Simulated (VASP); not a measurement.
Wanted: the native input for a VASP 6.6.1 run.

```
Task                   : relaxation of cell and atoms
Functional             : PBE
Potentials or basis    : VASP PAW PBE potentials, release 64 (Ir)
Cutoff                 : 600 eV
k mesh                 : 6 × 6 × 2
Occupations            : gaussian, width 0.1 eV
Spin                   : no spin polarisation
Dipole correction      : no
Further INCAR settings : ALGO = Normal; EDIFF = 1e-06; IBRION = 2; EDIFFG = -0.04; NSW = 90; ISIF = 3
```

The structure of Ir lies in POSCAR:

```
Ir
1.0
    2.9685882496      0.0000000000      0.0000000000
   -1.4842941248      2.5708728376      0.0000000000
    0.0000000000      0.0000000000      8.0851793791
Ir
4
Direct
    0.0000000000      0.0000000000      0.2500000000
    0.0000000000      0.0000000000      0.7500000000
    0.3333333333      0.6666666667      0.7500000000
    0.6666666667      0.3333333333      0.2500000000
```

These files were run (other wordings do the same):

INCAR

```
SYSTEM = Ir
ALGO = Normal
EDIFF = 1E-6
EDIFFG = -0.04
ENCUT = 600
GGA = PE
IBRION = 2
ISIF = 3
ISMEAR = 0
LASPH = .TRUE.
LCHARG = .FALSE.
LREAL = .FALSE.
LWAVE = .FALSE.
NELM = 60
NSW = 90
PREC = Accurate
SIGMA = 0.1
```

KPOINTS

```
k-points
0
G
  6 6 2
  0 0 0
```

Potentials or basis: VASP PAW PBE potentials, release 64 (Ir).

The run is started by

```console
$ cat potpaw_PBE.64/Ir/POTCAR > POTCAR
$ mpirun -np 1 vasp_std > vasp.out
```

It gave:

```
Relaxed volume                         : 19.13 Å³/atom
Relaxed cell                           : a = 4.311 Å, b = 4.311 Å, c = 4.753 Å, α = 90.00°, β = 90.00°, γ = 120.00°
Space group after relaxing (to 0.05 Å) : P6_3/mmc (No. 194)
Energy gained by relaxing              : 16958.3 meV/atom
Ionic steps                            : 31
Pressure after relaxing                : 0.1 GPa
```

Caveat: the k points lie up to 0.66 Å⁻¹ apart in the final cell; the volume moved by over 15 % at a fixed basis, so the end points are rough.

Wall time 8.9 min on 1 thread of Intel(R) Xeon(R) Platinum 8488C (Sapphire Rapids), on a shared host, peak memory 0.21 GiB.

Follow-up:

There is a warning in the output of the VASP run above:

```
Your highest band is occupied at some k-points! Unless you are
performing a calculation for an insulator or semiconductor, without
unoccupied bands, you have included TOO FEW BANDS!! Please increase
the parameter NBANDS in file INCAR to ensure that the highest band
is unoccupied at all k-points. It is always recommended to include
a few unoccupied bands to accelerate the convergence of
molecular-dynamics runs (even for insulators or semiconductors),
since the presence of unoccupied bands improves wavefunction
prediction and helps to suppress 'band-crossings'.
```

With 22 bands the highest one wasn't always empty. A run without an empty band can't tell whether further states should be occupied, and if they should, its results are off.

So the calculation was run again with this line in the INCAR, and nothing else changed:

```
NBANDS = 31
```

The warning no longer appears.

|  | first run | second run |
| --- | --- | --- |
| relaxed volume per atom (Å³) | 19.13 | 19.15 |
| relaxed length of the first cell vector (Å) | 4.311 | 4.312 |
| relaxed length of the third cell vector (Å) | 4.753 | 4.757 |

Here the values hardly move, which could only be known by checking.

Both runs used VASP 6.6.1, the later one in a build with local bug fixes. The second took 11 min on one core of an Intel Xeon 6975P-C, on a shared host.
